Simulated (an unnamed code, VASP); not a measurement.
# Cross-check of MoS2 between VASP and the unnamed code

Wanted: the spread between two codes on one cell, functional and k mesh. The cell is taken from a series of runs on this material, whose earlier steps may have relaxed, scaled, displaced or heated it; both programs get it as it stands.

Program: the unnamed code. Level of theory: plane waves, with VASP 6.6.1 beside it; PBEsol. Results are calculated unless marked as measured.

### 1. The starting structure

The cell holds 3 atoms: 1 Mo and 2 S. Its edges and angles: a = 3.141 Å, b = 3.070 Å, c = 30.000 Å, α = 90.0°, β = 90.0°, γ = 120.8°. Vacuum lies along c.

### 2. The unnamed code: zone-centre phonons, PBEsol, pair 1

The unnamed code runs on its PAW soft_1 files.

Second derivatives magnify differences that forces hide, and they need a tight electronic threshold.

Input file input.yaml:

```yaml
crystal:
  lattice:
    - [3.1406000642, 0.0, 0.0]
    - [-1.5703000321, 2.6382442555, 0.0]
    - [0.0, 0.0, 30.0]
  atoms:
    - { symbol: Mo, position: [0.331999636, 0.6639992721, 0.3333333333] }
    - { symbol: S, position: [0.6673335154, 0.3346670307, 0.3858317814] }
    - { symbol: S, position: [0.6673335154, 0.3346670307, 0.2808348852] }
  periodic: [true, true, false]
kpoints:
  mp_grid: { grid: [12, 12, 1] }
hamiltonian:
  xc: pbesol
  pseudopotentials: { kind: paw, paw: { folder: soft_1 }, xc_functional: pbe }
scf:
  occupations: { method: fixed }
output:
  eigenvalues: true
phonons:
  method: dfpt
```

The run is started by

```console
> dft run input.yaml --threads 4 --pin off --max-ram 16384MiB --backend cpu --events-out ev --progress --plain --runs-dir out
```

Numbers of over 12 decimals in the logs are rounded to 6 here.

The log of the run:

```text
zone centre: on kpoints.mp_grid the ground state, and the responses unless they are solved on pairs of k-points, stand on 43 of the mesh's 144 k-points, reduced under 2 symmetry operations, with k and −k counted as one. Each operation leaves every solved displacement unchanged or reverses it
Engine: dft, x86_64-unknown-linux-gnu
Pseudopotentials: kind: paw
Pseudopotential: Mo, paw, valence charge 14, recommended cutoff 420 eV (normal), soft_1/Mo.paw
Pseudopotential: S, paw, valence charge 6, recommended cutoff 420 eV (normal), soft_1/S.paw
Functional definition: PBEsol
  exchange = pbesol_x
  correlation = pbesol_c
Crystal: 3 atoms, lattice volume = 248.570 Å³
Basis set: ecut = 420 eV, 4825 PW (Γ), exchange–correlation on 48×48×432 points (8 copies of the dense FFT grid, shifted against one another)
Bands: 17, of which v1, the nominal top of the filled ones, is band 13 counted from 1 (12 counted from 0)
Symmetry: 4 space group operations
k-points: 43 of 144 (irreducible under 2 space group operations, time reversal used)
Non-local potential: Mo, projectors of the file, l = 0: 3, l = 1: 2, l = 2: 2, l = 3: 1
Non-local potential: S, projectors of the file, l = 0: 2, l = 1: 2, l = 2: 1
PAW form: soft (Blöchl's): semilocal exchange-correlation on the pseudo side does not see the compensation charge
PAW frozen core: Mo, regenerated for the run's functional, and the local potential with it (the file was generated under x = pbe(κ = 0.804, μ = 0.219515), c = pbe(β = 0.066725))
PAW frozen core: S, regenerated for the run's functional, and the local potential with it (the file was generated under x = pbe(κ = 0.804, μ = 0.219515), c = pbe(β = 0.066725))
PAW one-centre angular grid: Mo, 590 points (default); XC on 64 Gauss nodes
PAW one-centre angular grid: S, 110 points (default); XC on 64 Gauss nodes
Initial density: superposition of atomic densities (neutral atoms: chi_scale 0, normalization atom)
Initial wavefunctions: pseudopotential atomic-orbital guess
Functional: x = pbesol(κ = 0.804, μ = 0.123457), c = pbesol(β = 0.046)
SCF iter   1: F=—  HF=-6671.499895 eV  |F-HF|=—  |Δ(HF+E_count)|=         —  Δρ=3.90e-2  dr2=5.31e0  ethr=3.10e-3  ⟨swp⟩=7.5  Hψ=5369  notcnv=0  defer=63
preconditioner: auto → none  [insulator: Δε(μ)=1.783 eV  Ē_g=9.092 eV  n_scr=16 (ndim 8)  ℏωp=10.0 eV  f_vac=0.758  ε∞_Penn≈2.2]
SCF iter   2: F=—  HF=-6672.208734 eV  |F-HF|=—  |Δ(HF+E_count)|=   7.09e-1  Δρ=4.75e-2  dr2=1.61e1  ethr=3.10e-3  ⟨swp⟩=5.6  Hψ=2927  notcnv=0  defer=79  recentre
SCF iter   3: F=—  HF=-6670.458663 eV  |F-HF|=—  |Δ(HF+E_count)|=    1.75e0  Δρ=2.07e-2  dr2=1.68e0  ethr=3.10e-3  ⟨swp⟩=5.8  Hψ=2692  notcnv=0  defer=72
SCF iter   4: F=—  HF=-6670.144627 eV  |F-HF|=—  |Δ(HF+E_count)|=   3.14e-1  Δρ=5.53e-3  dr2=3.38e-2  ethr=3.10e-3  ⟨swp⟩=4.2  Hψ=2079  notcnv=0  defer=73
SCF iter   5: F=—  HF=-6670.141390 eV  |F-HF|=—  |Δ(HF+E_count)|=   3.24e-3  Δρ=2.04e-3  dr2=1.80e-2  ethr=1.30e-4  ⟨swp⟩=4.0  Hψ=1852  notcnv=0  defer=84
SCF iter   6: F=—  HF=-6670.138169 eV  |F-HF|=—  |Δ(HF+E_count)|=   3.22e-3  Δρ=3.31e-4  dr2=2.05e-4  ethr=6.91e-5  ⟨swp⟩=3.6  Hψ=1446  notcnv=0  defer=84
SCF iter   7: F=—  HF=-6670.138105 eV  |F-HF|=—  |Δ(HF+E_count)|=   6.36e-5  Δρ=5.94e-5  dr2=1.60e-5  ethr=7.90e-7  ⟨swp⟩=3.8  Hψ=1853  notcnv=0  defer=84
SCF iter   8: F=—  HF=-6670.138105 eV  |F-HF|=—  |Δ(HF+E_count)|=   1.61e-7  Δρ=1.36e-5  dr2=3.26e-7  ethr=6.15e-8  ⟨swp⟩=3.3  Hψ=1372  notcnv=0  defer=84
SCF iter   9: F=—  HF=-6670.138098 eV  |F-HF|=—  |Δ(HF+E_count)|=   6.89e-6  Δρ=3.28e-6  dr2=2.04e-8  ethr=1.25e-9  ⟨swp⟩=4.0  Hψ=1860  notcnv=0  defer=82
SCF iter  10: F=—  HF=-6670.138098 eV  |F-HF|=—  |Δ(HF+E_count)|=   4.83e-9  Δρ=7.07e-7  dr2=1.10e-9  ethr=7.84e-11  ⟨swp⟩=3.2  Hψ=1515  notcnv=0  defer=81
SCF iter  11: F=-6670.138098 eV  HF=-6670.138098 eV  |F-HF|=1.55e-11  |Δ(HF+E_count)|=  2.16e-10  Δρ=1.06e-7  dr2=4.90e-11  ethr=1.00e-12  ⟨swp⟩=23.0  Hψ=9861  notcnv=0
SCF 1 converged in 11 iterations: F = -6670.138098 eV  dr2 = 4.90e-11
  greatest PAW one-centre occupation: 0.999 electrons in one spin orbital (limit 2), on the Mo atom at site 0 (counted from 0), in its partial waves of l = 0
DFPT response loops at Γ: preconditioner auto → none (the input reference at scf.mixing.eps_inf says where Resta's filter doesn't serve); β = 0.50; Broyden in place of MSR1
SCF converged after 11 iterations
Free energy (F): -6670.138098 eV
Harris-Foulkes:  -6670.138098 eV  (|F-HF|=1.55e-11)
Internal energy: -6670.138098 eV  (E = F + TS)
E sigma→0 (E₀):  -6670.138098 eV
Fermi energy:    -5.891338 eV
--- Per-component energies (eV) ---
  E_band       = -575.841956
  E_kinetic    = 636.717958
  E_local      = -46546.828776  (includes V_loc(G=0)·N_el)
  E_nonlocal   = 219.208707
  E_hartree    = 22840.624643
  E_xc         = -352.614948
  E_vxc        = -386.181020  (∫ρ·V_xc dr)
  E_paw        = -4338.753234  (= ΣΔE_a)
  E_vpaw       = -180.007407  (= ΣTr[D̂ρ^β])
  E_aug_tail   = 0.000041  (compensation charges beyond the density's cutoff)
  E_ewald      = 20871.174312
  E_core_change = 0.333199  (= ΣΔE_core)
  E_smearing   = -0.000000  (= −TS)
  E_closure    = 0.000000  (closes the sum)
  Σ components = -6670.138098   (vs F -6670.138098, Δ=0.00e0)
--- Band table (eV; the first three rows and the last of 43) ---
  k-point 0: bands = [... 9 lower, -7.9493, -7.3530, -7.1340, -6.1823, -2.9761, -2.8046, -2.8020, -2.5158]
  k-point 1: bands = [... 9 lower, -8.3069, -7.5527, -6.9510, -6.1979, -2.9976, -2.9442, -2.8654, -2.7708]
  k-point 2: bands = [... 9 lower, -8.1362, -8.0143, -6.9528, -6.3379, -3.4697, -3.2515, -3.1328, -2.3220]
  k-point 42: bands = [... 9 lower, -9.3071, -9.0365, -7.6641, -6.3141, -3.6265, -2.9105, -2.7589, -0.9691]
--- Phonons (Γ-DFPT): 6 representative perturbations + reference, on 43 of 144 k-points (Σ response iterations 28) ---
  k mesh reduced under 2 symmetry operations, with k and −k counted as one. Each operation leaves every solved displacement unchanged or reverses it
  ASR residual: 2.077e-4 → 0.000e0 eV/Å²; symmetrization residual: 5.903e-6 eV/Å²
  ASR residual per site (eV/Å²): 2.08e-4 2.93e-5 2.93e-5
  Γ frequencies (cm⁻¹): 0.00 0.00 0.00 287.20 290.59 388.73 393.98 410.81 478.17
  non-analytic LO–TO correction: not included (Born effective charges unavailable; polar crystals: no LO–TO splitting at Γ)
```

The job ended after 27 s (4 threads of Intel Xeon Platinum 8488C (Sapphire Rapids), shared host; peak memory 1.1 GiB).

(Continued in part 2 of 3.)

[Lines on the potential files, build, host, timing and source positions are cut from VASP's logs without a mark.]

[Logs are printed without paths, hosts, clocks, repeated set-up lines and the standing remarks that a program may print on its own settings, such as how far it seeks lower states.]

[Hosts, paths, dates, database ids (printed as entryN), source tags and the programs' standing remarks are cut or masked in the printed files.]

[VASP runs that did not converge can be left out without a line of their own.]
